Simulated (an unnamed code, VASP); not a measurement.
# InP: VASP beside the unnamed code, part 2 of 2

One calculation is typed for both programs; each brings its own data sets. How far apart do they land? The cell is taken from a series of runs on this material, whose earlier steps may have relaxed, scaled, displaced or heated it; both programs get it as it stands.

VASP 6.6.1 and the unnamed code.

So far: The starting structure; VASP: G0W0 gap, PBE, DFT+U.

### 3. The unnamed code: G0W0 gap, PBE, DFT+U

Level of this step: the unnamed code beside VASP: G0W0 on Kohn-Sham DFT, plane waves, PBE, DFT+U (unnamed code).

The unnamed code runs on its PAW soft_1 files.

The same cell, functional and mesh now go to the unnamed code, which takes its cutoff from its data sets.

The input, input.yaml:

```yaml
crystal:
  lattice:
    - [0.0, 2.93435, 2.93435]
    - [2.93435, 0.0, 2.93435]
    - [2.93435, 2.93435, 0.0]
  atoms:
    - { symbol: In, position: [0.0, 0.0, 0.0] }
    - { symbol: P, position: [0.25, 0.25, 0.25] }
kpoints:
  mp_grid: { grid: [6, 6, 6] }
hamiltonian:
  xc: pbe
  hubbard:
    projectors: ortho-atomic
    sites: [{ species: In, l: d, u_eff: 3.0 }]
  pseudopotentials: { kind: paw, paw: { folder: soft_1 } }
scf:
  occupations: { method: fixed }
gw:
  n_empty_bands: 210
  ecut_chi: 150.0
  qp_bands: [v2, c2]
  qp_kpoints: band_edges
  screening: { model: contour_deformation }
```

The run is started by

```bash
$ dft run input.yaml --threads 3 --pin off --max-ram 92160MiB --backend cuda --events-out ev --progress --plain --runs-dir out --devices 1 --max-vram 13GiB
```

Numbers of over 12 decimals in the logs are rounded to 6 here.

Log:

```text
GPUs: using 1 of 1 available (devices: 1).
Engine: dft, x86_64-unknown-linux-gnu
Pseudopotentials: kind: paw
Pseudopotential: In, paw, valence charge 13, recommended cutoff 420 eV (normal), soft_1/In.paw
Pseudopotential: P, paw, valence charge 5, recommended cutoff 420 eV (normal), soft_1/P.paw
Functional definition: PBE
  parameter kappa = 0.804
  parameter beta = 0.066725
  exchange = pbe_x(kappa = kappa, mu = beta*pi^2/3)
  correlation = pbe_c(beta = beta)
device memory: the entry about to start is reckoned to put 0.5 GiB on a device that reports 56.0 GiB free (of which the cap on the GPU budget leaves the run 13.0 GiB)
GPU FFT provider: cuFFT
GPU libraries: cuBLAS 13.8.2, cuFFT 12.4.0, cuSOLVER 12.3.4
Crystal: 2 atoms, lattice volume = 50.532 Å³
Basis set: ecut = 420 eV, 965 PW (Γ)
Bands: 13, of which v1, the nominal top of the filled ones, is band 9 counted from 1 (8 counted from 0)
Symmetry: 24 space group operations
Space group: F-43m (ITA 216), of the structure as read, at distance tolerance 3.7e-5 Å
k-points: 16 of 216 (time reversal used)
Non-local potential: In, projectors of the file, l = 0: 2, l = 1: 2, l = 2: 2, l = 3: 1
Non-local potential: P, projectors of the file, l = 0: 2, l = 1: 2, l = 2: 1
PAW form: soft (Blöchl's): semilocal exchange-correlation on the pseudo side does not see the compensation charge
PAW one-centre angular grid: In, 590 points (default); XC on 64 Gauss nodes
PAW one-centre angular grid: P, 110 points (default); XC on 64 Gauss nodes
Initial density: superposition of atomic densities (chi_scale 0.1, normalization cell, long waves kept (reshape's long-wave potential 0.00 eV rms))
Initial wavefunctions: pseudopotential atomic-orbital guess
GPU buffer pool allocated for 27000 grid points (all kernels)
GPU transforms: local potential and band sums: pruned to the plane-wave sphere, on 27×27×27
Functional: x = pbe(κ = 0.804, μ = 0.219515), c = pbe(β = 0.066725)
SCF iter   1: F=—  HF=-6354.240449 eV  |F-HF|=—  |Δ(HF+E_count)|=         —  Δρ=3.50e-2  dr2=8.87e-1  ethr=3.10e-3  ⟨swp⟩=5.0  Hψ=1128  notcnv=0  defer=26
preconditioner: auto → none  [insulator: Δε(μ)=1.006 eV  Ē_g=15.311 eV  n_scr=14 (ndim 8)  ℏωp=22.2 eV  f_vac=0.000  ε∞_Penn≈3.1]
SCF iter   2: F=—  HF=-6354.020190 eV  |F-HF|=—  |Δ(HF+E_count)|=   2.20e-1  Δρ=1.57e-2  dr2=8.84e-2  ethr=3.10e-3  ⟨swp⟩=3.2  Hψ=457  notcnv=0  defer=26
SCF iter   3: F=—  HF=-6354.012112 eV  |F-HF|=—  |Δ(HF+E_count)|=   8.08e-3  Δρ=6.33e-3  dr2=1.43e-2  ethr=4.91e-4  ⟨swp⟩=2.8  Hψ=339  notcnv=0  defer=28
SCF iter   4: F=—  HF=-6354.012575 eV  |F-HF|=—  |Δ(HF+E_count)|=   4.63e-4  Δρ=9.86e-4  dr2=3.30e-4  ethr=7.94e-5  ⟨swp⟩=3.5  Hψ=398  notcnv=0  defer=28
SCF iter   5: F=—  HF=-6354.012497 eV  |F-HF|=—  |Δ(HF+E_count)|=   7.79e-5  Δρ=2.25e-4  dr2=1.21e-5  ethr=1.83e-6  ⟨swp⟩=2.0  Hψ=388  notcnv=0  defer=28
SCF iter   6: F=—  HF=-6354.012510 eV  |F-HF|=—  |Δ(HF+E_count)|=   1.34e-5  Δρ=2.46e-5  dr2=2.04e-7  ethr=6.74e-8  ⟨swp⟩=2.7  Hψ=331  notcnv=0  defer=15
SCF iter   7: F=-6354.012510 eV  HF=-6354.012510 eV  |F-HF|=4.38e-9  |Δ(HF+E_count)|=   2.84e-9  Δρ=3.27e-6  dr2=3.62e-9  ethr=5.56e-10  ⟨swp⟩=6.1  Hψ=1006  notcnv=0
SCF 1 converged in 7 iterations: F = -6354.012510 eV  dr2 = 3.62e-9
  greatest PAW one-centre occupation: 0.982 electrons in one spin orbital (limit 2), on the In atom at site 0 (counted from 0), in its partial waves of l = 2
device memory: the entry about to start is reckoned to put 0.5 GiB on a device that reports 56.0 GiB free (of which the cap on the GPU budget leaves the run 13.0 GiB)
NSCF: frozen V_eff on 16 k-points, pencils in batches of 32, up to order 52
the band table was solved once the SCF had ended and its energy, with any forces and stress, was formed, with the checks that follow a solve (1157 applications of the Hamiltonian). They found nothing against the state; the energy, forces and stress were not computed again (output.eigenvalues in the input reference)
device memory: the entry about to start is reckoned to put 3.7 GiB on a device that reports 56.0 GiB free (of which the cap on the GPU budget leaves the run 13.0 GiB)
NSCF: frozen V_eff on 16 k-points
G₀W₀ screening: q 1/16
[... further progress lines ...]
device memory: the entry about to start is reckoned to put 0.3 GiB on a device that reports 59.4 GiB free (of which the cap on the GPU budget leaves the run 13.0 GiB)
NSCF: frozen V_eff on 1 k-points
device memory: the entry about to start is reckoned to put 0.3 GiB on a device that reports 59.4 GiB free (of which the cap on the GPU budget leaves the run 13.0 GiB)
NSCF: frozen V_eff on 1 k-points
SCF converged after 7 iterations
Free energy (F): -6354.012510 eV
Harris-Foulkes:  -6354.012510 eV  (|F-HF|=4.38e-9)
Internal energy: -6354.012510 eV  (E = F + TS)
E sigma→0 (E₀):  -6354.012510 eV
Fermi energy:    6.963362 eV
--- Per-component energies (eV) ---
  E_band       = -66.705842
  E_kinetic    = 287.926129
  E_local      = -1334.057797  (includes V_loc(G=0)·N_el)
  E_nonlocal   = 359.776270
  E_hartree    = 535.544194
  E_xc         = -215.454176
  E_vxc        = -149.964853  (∫ρ·V_xc dr)
  E_hubbard    = 0.027755  (on-site DFT+U / exact-exchange correction)
  E_vhub       = -14.916668  (the Hubbard potential's part of the band-sum identity)
  E_paw        = -4768.668373  (= ΣΔE_a)
  E_vpaw       = -286.556514  (= ΣTr[D̂ρ^β])
  E_aug_tail   = 0.000148  (compensation charges beyond the density's cutoff)
  E_ewald      = -1219.106662
  E_smearing   = -0.000000  (= −TS)
  E_closure    = 0.000000  (closes the sum)
  Σ components = -6354.012510   (vs F -6354.012510, Δ=0.00e0)
--- Band table (eV; the first three rows and the last of 16) ---
  k-point 0: bands = [... 5 lower, -4.5008, 6.9634, 6.9634, 6.9634, 7.6820, 11.0749, 11.0749, 11.0749]
  k-point 1: bands = [... 5 lower, -4.2027, 4.7909, 6.6638, 6.6638, 8.7769, 11.4716, 11.5106, 11.5106]
  k-point 2: bands = [... 5 lower, -3.4273, 2.4270, 6.1991, 6.1991, 8.6341, 11.8487, 11.8487, 13.2435]
  k-point 15: bands = [... 5 lower, -2.1529, 1.3631, 4.1848, 4.2200, 10.2626, 10.6026, 13.7645, 14.0525]
Occupation matrices written to <dir>
--- G₀W₀: contour deformation, 7 samples at zero and on the imaginary axis and 2 off it, 216 q-points, 210 empty bands' worth ---
  eigenvalues of the whole cell's RPA ε∞ on this k-mesh (on a slab, of 1 + 4πα/V) = 19.4826, 19.4826, 19.4826; static W/v taken at q = 0 is 0.051328
  bands read: the sum over 219 bands ends inside a degenerate multiplet in 1 slot, whose members it reads at an even weight; the widest, k=12: bands 219 to 220 (counted from 1) at 1/2 each
  gw.qp_kpoints: band_edges: 9 of 16 stored k-points solved, in 1 pass; an edge of the gap read off the rows below is read off those points alone
    valence top: of the k-points left out ik 7 came nearest to being solved in a further pass, in band 9 (counted from 1, as in the quasiparticle table): it holds the edge there only if its correction is more favourable than any solved in that band by at least 0.997 eV; those differ by 0.108 eV
    conduction bottom: of the k-points left out ik 10 came nearest to being solved in a further pass, in band 10 (counted from 1, as in the quasiparticle table): it holds the edge there only if its correction is more favourable than any solved in that band by at least 1.400 eV; those differ by 0.239 eV
    ik  band        ε_KS         Σx   Σc(E_QP)       V_xc       Z   E_QP_lin       E_QP  E_QP is
     0     8      6.9634   -16.5287     1.0873   -14.9650  0.7366     6.4714     6.4870  root
     0     9      6.9634   -16.5287     1.0873   -14.9650  0.7366     6.4714     6.4870  root
     0    10      7.6820   -10.3171    -3.7293   -14.0602  0.7599     7.6957     7.6957  root
     0    11     11.0749    -7.1080    -4.3529   -11.5492  0.7492    11.1635    11.1632  root
     1     8      6.6638   -16.2871     1.1912   -14.6020  0.7355     6.1523     6.1700  root
     1     9      6.6638   -16.2871     1.1912   -14.6020  0.7355     6.1523     6.1700  root
     1    10      8.7769    -9.5962    -3.8490   -13.4759  0.7545     8.8075     8.8075  root
     1    11     11.4716    -7.5830    -4.4792   -12.1044  0.7386    11.5137    11.5136  root
     2     8      6.1991   -16.0864     1.4011   -14.1631  0.7325     5.6552     5.6768  root
     2     9      6.1991   -16.0864     1.4011   -14.1631  0.7325     5.6552     5.6768  root
     2    10      8.6341    -8.9088    -3.9185   -12.8591  0.7602     8.6659     8.6659  root
     2    11     11.8487    -6.8847    -4.5970   -11.5629  0.7370    11.9302    11.9299  root
     3     8      6.0071   -16.0315     1.4921   -14.0059  0.7310     5.4503     5.4737  root
     3     9      6.0071   -16.0315     1.4921   -14.0059  0.7310     5.4503     5.4737  root
     3    10      8.4781    -8.9491    -3.8794   -12.8527  0.7614     8.5022     8.5021  root
     3    11     11.7899    -6.6969    -4.5458   -11.3068  0.7386    11.8541    11.8538  root
     4     8      6.1604   -15.8971     1.3687   -14.0089  0.7326     5.6195     5.6409  root
     4     9      6.1604   -15.8971     1.3687   -14.0089  0.7326     5.6195     5.6409  root
     4    10      9.6234   -10.1727    -4.0628   -14.3124  0.7418     9.7005     9.7003  root
     4    11     10.1134    -6.7021    -4.0538   -10.7374  0.7615    10.0949    10.0949  root
     6     8      4.8219   -15.4103     1.8129   -13.0395  0.7192     4.2346     4.2641  root
     6     9      5.5943   -15.7805     1.6508   -13.5779  0.7273     5.0155     5.0425  root
     6    10      9.5690    -8.6439    -4.0788   -12.7658  0.7530     9.6122     9.6121  root
     6    11     11.3694    -6.8264    -4.5128   -11.3671  0.7388    11.3974    11.3974  root
[...]
9     8      5.0909   -15.5502     1.8694   -13.1110  0.7209     4.4897     4.5211  root
     9     9      5.0909   -15.5502     1.8694   -13.1110  0.7209     4.4897     4.5211  root
     9    10      9.0389    -6.8350    -3.7987   -10.5622  0.7675     8.9676     8.9673  root
     9    11      9.8353    -7.7405    -4.1758   -11.9259  0.7523     9.8448     9.8448  root
    12     8      4.6751   -15.4491     2.0662   -12.7990  0.7150     4.0559     4.0912  root
    12     9      4.6751   -15.4491     2.0662   -12.7990  0.7150     4.0559     4.0912  root
    12    10      8.7492    -6.4845    -3.6921   -10.0425  0.7702     8.6156     8.6149  root
    12    11      9.2524    -7.8123    -3.9892   -11.8023  0.7592     9.2532     9.2532  root
```

Run time: 16 s. Hardware: 1 × NVIDIA H100 80GB HBM3 (shared by up to 6 runs) with 3 threads of AMD EPYC 7R13 (Zen 3), shared host; peak memory 1.2 GiB.

### 4. Comparison

Known differences besides the potentials themselves: U acts on the PAW sphere in VASP and on atomic orbitals in the unnamed code, so only states and trends compare; fixed occupations in the unnamed code, narrow Gaussian smearing in VASP; the cutoff is 420 eV in the unnamed code and 300 eV in VASP; the unnamed code integrates over frequency by contour deformation, VASP on a grid of NOMEGA points; the unnamed code's G0W0 levels solve the quasiparticle equation, VASP's are linearised. Total energies have different zeros and are not compared.

Both answers:

| quantity | unnamed code | VASP | difference |
| --- | --- | --- | --- |
| G0W0 gap on the mesh (eV) | 1.21 | 1.29 | -0.08 |
| Kohn-Sham gap under it (eV) | 0.72 | 0.81 | -0.10 |

### 5. Summary of results

* difference in G0W0 gap on the mesh (G0W0 gap, PBE, DFT+U): -0.079 eV

What this shows: The difference in G0W0 gap on the mesh is -0.079 eV (G0W0 gap, PBE, DFT+U). How closely two codes agree says nothing of how well the functional describes the real material.

[Lines on the potential files, build, host, timing and source positions are cut from VASP's logs without a mark.]

[Logs are printed without paths, hosts, clocks, repeated set-up lines and the standing remarks that a program may print on its own settings, such as how far it seeks lower states.]

[Hosts, paths, dates, database ids (printed as entryN), source tags and the programs' standing remarks are cut or masked in the printed files.]
